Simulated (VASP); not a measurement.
Crystal: Co.

```
CELL_PARAMETERS angstrom
2.50188 0.00000 0.00000
-1.25094 2.16670 0.00000
0.00000 0.00000 8.17115
ATOMIC_POSITIONS crystal
Co 0.00000 0.00000 0.00000
Co 0.00000 0.00000 0.50000
Co 0.33333 0.66667 0.25000
Co 0.66667 0.33333 0.75000
```

| Quantity | Value |
| --- | --- |
| Program | VASP 6.6.1 |
| Task | relaxation of cell and atoms |
| Functional | revPBE |
| Potentials or basis | VASP PAW PBE potentials, release 64 (Co) |
| Cutoff | 600 eV |
| k mesh | 14 × 14 × 4 |
| Occupations | fermi-dirac, width 0.1 eV |
| Spin | no spin polarisation |

At the start: pressure -10.9 GPa; volume 11.07 Å³/atom.

Problem. How do energy, volume and symmetry change on relaxing?

Solution. Over 10 steps the energy falls by 20.8 meV/atom and the volume is 10.50 Å³/atom (-5.2 %); space group P6_3/mmc (No. 194, to 0.05 Å).

The path:
| step | energy change (eV) | largest force (eV/Å) | pressure (GPa) | volume (Å³) |
| --- | --- | --- | --- | --- |
| 1 | 0.0000 | 0.0000 | -10.90 | 44.29 |
| 2 | 0.0240 | 0.0000 | 15.44 | 39.64 |
| 3 | -0.0831 | 0.0000 | -0.12 | 42.01 |
| 4 | -0.0831 | 0.0000 | 0.15 | 41.97 |
| 5 | -0.0831 | 0.0000 | -0.16 | 42.02 |
| 6 | -0.0831 | 0.0000 | -0.07 | 42.01 |
| 7 | -0.0831 | 0.0000 | -0.12 | 42.01 |
| 8 | -0.0831 | 0.0000 | -0.12 | 42.01 |
| 9 | -0.0831 | 0.0000 | -0.09 | 42.01 |
| 10 | -0.0831 | 0.0000 | 0.04 | 41.99 |

Final structure:
```cif
data_structure
_symmetry_space_group_name_H-M 'P 1'
_symmetry_Int_Tables_number 1
_cell_length_a 2.4606
_cell_length_b 2.4606
_cell_length_c 8.0076
_cell_angle_alpha 90.000
_cell_angle_beta 90.000
_cell_angle_gamma 120.000
_cell_volume 41.99
loop_
_atom_site_label
_atom_site_type_symbol
_atom_site_fract_x
_atom_site_fract_y
_atom_site_fract_z
_atom_site_occupancy
Co1 Co 0.00000 0.00000 0.00000 1
Co2 Co 0.00000 0.00000 0.50000 1
Co3 Co 0.33333 0.66667 0.25000 1
Co4 Co 0.66667 0.33333 0.75000 1
```

Caveat: the PAW data sets were made with another functional, which shifts forces and pressure a little; the run has no spin polarisation.

Time and hardware: the revPBE cell relaxation behind this (4 atoms in its input) took 3.9 min (wall time) on one MPI rank of Intel Xeon 6975P-C (Granite Rapids). The command was `mpirun -np 1 vasp_std > vasp.out`. The host was shared with other jobs, which can slow a run.

A second look at the settings:

The output of the VASP run above holds a warning:

```
Your highest band is occupied at some k-points! Unless you are
performing a calculation for an insulator or semiconductor, without
unoccupied bands, you have included TOO FEW BANDS!! Please increase
the parameter NBANDS in file INCAR to ensure that the highest band
is unoccupied at all k-points. It is always recommended to include
a few unoccupied bands to accelerate the convergence of
molecular-dynamics runs (even for insulators or semiconductors),
since the presence of unoccupied bands improves wavefunction
prediction and helps to suppress 'band-crossings'.
```

With 22 bands the highest one wasn't always empty. A run without an empty band can't tell whether further states should be occupied, and if they should, its results are off.

So the calculation was run again with this line in the INCAR, and nothing else changed:

```
NBANDS = 31
```

The warning no longer appears.

|  | first run | second run |
| --- | --- | --- |
| relaxed volume per atom (Å³) | 10.50 | 10.50 |
| relaxed length of the first cell vector (Å) | 2.461 | 2.461 |
| relaxed length of the third cell vector (Å) | 8.008 | 8.008 |

Here the values hardly move, which could only be known by checking.

Both runs used VASP 6.6.1, the later one in a build with local bug fixes. The second took 5.1 min on one core of an Intel Xeon 6975P-C, on a shared host.
